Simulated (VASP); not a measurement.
A run of VASP 6.6.1 is set up as follows.

Contents of INCAR:

```
SYSTEM = PbS
ALGO = Normal
EDIFF = 1E-8
ENCUT = 520
ISIF = 2
ISMEAR = 0
LASPH = .True.
LCALCEPS = .True.
LCHARG = .False.
LMIXTAU = .True.
LREAL = .False.
LWAVE = .False.
METAGGA = R2SCAN
NELM = 80
PREC = Accurate
SIGMA = 0.01
```

KPOINTS

```
k-points
0
Gamma
  6 6 6
  0 0 0
```

POSCAR

```
PbS
1.0
    0.0000000000      2.9872326701      2.9872326701
    2.9872326701      0.0000000000      2.9872326701
    2.9872326701      2.9872326701      0.0000000000
Pb S
1 1
Direct
    0.0000000000      0.0000000000      0.0000000000
    0.5000000000      0.5000000000      0.5000000000
```

Potentials or basis: VASP PAW PBE potentials, release 64 (Pb_d, S).

The run is started by

```bash
$ cat potpaw_PBE.64/Pb_d/POTCAR potpaw_PBE.64/S/POTCAR > POTCAR
$ mpirun -np 1 vasp_std > vasp.out
```

(1) What does it give for the electronic dielectric tensor (diagonal)?

(2) Estimate the Born charges (mean of the diagonal).

(3) What does it give for the band gap on the k mesh?

## Answers

(1) 13.85.

(2) Pb +4.34; S -4.34 e.

(3) 0.70 eV, direct.

Caveat: spin-orbit coupling is left out, which moves the levels of the heavy elements.

The VASP run behind this (2 atoms in its input) took 59 min (wall time) on one MPI rank of AMD EPYC 9R45 (Zen 5). The host was shared, so the time is rough.

Follow-up:

The output of the VASP run above holds a warning:

```
One or more components of EFIELD_PEAD are too large for comfort. In
all probability, you are too near to the onset of Zener tunneling.
Possible SOLUTIONS:
) Choose a smaller electric field.
) Use a less dense grid of k-points.
```

The finite field is too strong for this gap and k mesh. Near the onset of Zener tunnelling the polarised state is no longer stable, and the response needn't be linear. A weaker field also needs a tight EDIFF, as the signal shrinks with it.

So the calculation was run again with this line in the INCAR, and nothing else changed:

```
EFIELD_PEAD = 0.002 0.002 0.002
```

The warning no longer appears.

|  | first run | second run |
| --- | --- | --- |
| electronic dielectric constant, mean of the diagonal | 13.85 | 13.69 |
| largest Born charge in size, mean of the diagonal (e) | 4.34 | 4.40 |

With the change the largest Born charge rises by 0.06 e and the dielectric constant falls by 0.16 (1.2 %). The weaker field's signal is nearer the noise of the electronic convergence, so the difference is a guide to the uncertainty rather than a correction.

Both runs used VASP 6.6.1, the later one in a build with local bug fixes that don't change this comparison. The second took 22 min on one core of an Intel Xeon 6975P-C, on a shared host.
